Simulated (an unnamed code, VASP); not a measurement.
One calculation of Al, two programs

File INCAR:

```
SYSTEM = Al
PREC = Accurate
ENCUT = 600
EDIFF = 1E-6
ISMEAR = 0
SIGMA = 0.1
LREAL = .False.
LASPH = .True.
NELM = 80
ALGO = Normal
ISIF = 3
LWAVE = .False.
LCHARG = .False.
GGA = PE
IBRION = 2
NSW = 90
EDIFFG = -0.04
```

KPOINTS

```
Automatic mesh
0
Gamma
  4 4 4
  0 0 0
```

POSCAR

```
Al
1.0
    2.4444118300     -2.9871512800      0.0000000000
    2.4444118300      2.9871512800      0.0000000000
    0.0000000000      0.0000000000      7.3794070800
Al
6
Direct
    0.2078974700      0.7921025300      0.6677314300
    0.7921025300      0.2078974700      0.6677314300
    0.7921025300      0.2078974700      0.3322685700
    0.2078974700      0.7921025300      0.3322685700
    0.2921958800      0.7078041200      0.0000000000
    0.7078041200      0.2921958800      0.0000000000
```

Input for the unnamed code:

```yaml
crystal:
  lattice:
    - [2.44441183, -2.98715128, 0.0]
    - [2.44441183, 2.98715128, 0.0]
    - [0.0, 0.0, 7.37940708]
  atoms:
    - { symbol: Al, position: [0.20789747, 0.79210253, 0.66773143] }
    - { symbol: Al, position: [0.79210253, 0.20789747, 0.66773143] }
    - { symbol: Al, position: [0.79210253, 0.20789747, 0.33226857] }
    - { symbol: Al, position: [0.20789747, 0.79210253, 0.33226857] }
    - { symbol: Al, position: [0.29219588, 0.70780412, 0.0] }
    - { symbol: Al, position: [0.70780412, 0.29219588, 0.0] }
basis:
  ecutwfc: 420
kpoints:
  mp_grid: { grid: [4, 4, 4] }
hamiltonian:
  xc: pbe
scf:
  occupations: { method: gaussian, width: 0.1 }
  lower_state_search: "off"
output:
  forces: true
  stress: true
  eigenvalues: true
relax:
  adjacent_minimum: "off"
  f_tol: 0.04
  max_steps: 70
  cell: { stress_tol: 0.4 }
```

Alike in both runs: task relaxation of cell and atoms; functional PBE; k mesh 4 × 4 × 4; occupations gaussian, width 0.1 eV; no spin polarisation.

|  | VASP | unnamed code |
| --- | --- | --- |
| version | VASP 6.6.1 | unnamed code |
| potentials or method | VASP PAW PBE potentials, release 64 (Al), cutoff 600 eV | scalar-relativistic, plane waves, PAW |
| valence electrons in the cell | 18 | 18 |

```tsv
	VASP	unnamed code	unnamed code less VASP
gap on the k mesh at the Fermi level, each at its own relaxed structure (eV)	none	none	-
relaxed volume (Å³/atom)	20.09	20.16	+0.068
relaxed cell length with the largest relative difference (Å)	8.400	8.416	+0.0161
```

A gap of «none» marks a metal or a gap that the smearing closes.

The k mesh is coarse, so the values compare programs but aren't converged. Noted on VASP's run: too few bands were computed for a metal, which may touch its energy and stress.

How long it took:

- unnamed code: 20 s of wall time on 1 thread of an Intel Xeon Platinum 8259CL (Skylake/Cascade Lake), started by `dft run input.yaml --threads 1 --pin off --max-ram 2560MiB --backend cpu --events-out ev --progress --plain --runs-dir out`.

Each run was timed once on a shared host, so it is rough. The unnamed code's time covers its whole relaxation, of 8 steps. The unnamed code was a development build.

Refining the calculation:

The output of the VASP run above holds a warning:

```
Your highest band is occupied at some k-points! Unless you are
performing a calculation for an insulator or semiconductor, without
unoccupied bands, you have included TOO FEW BANDS!! Please increase
the parameter NBANDS in file INCAR to ensure that the highest band
is unoccupied at all k-points. It is always recommended to include
a few unoccupied bands to accelerate the convergence of
molecular-dynamics runs (even for insulators or semiconductors),
since the presence of unoccupied bands improves wavefunction
prediction and helps to suppress 'band-crossings'.
```

With 13 bands the highest one wasn't always empty. A run without an empty band can't tell whether further states should be occupied, and if they should, its results are off.

So the calculation was run again with this line in the INCAR, and nothing else changed:

```
NBANDS = 19
```

The warning no longer appears.

|  | first run | second run |
| --- | --- | --- |
| relaxed volume per atom (Å³) | 20.09 | 20.17 |
| relaxed length of the third cell vector (Å) | 8.400 | 8.420 |

Here the values hardly move, which could only be known by checking.

Both runs used VASP 6.6.1, the later one in a build with local bug fixes.
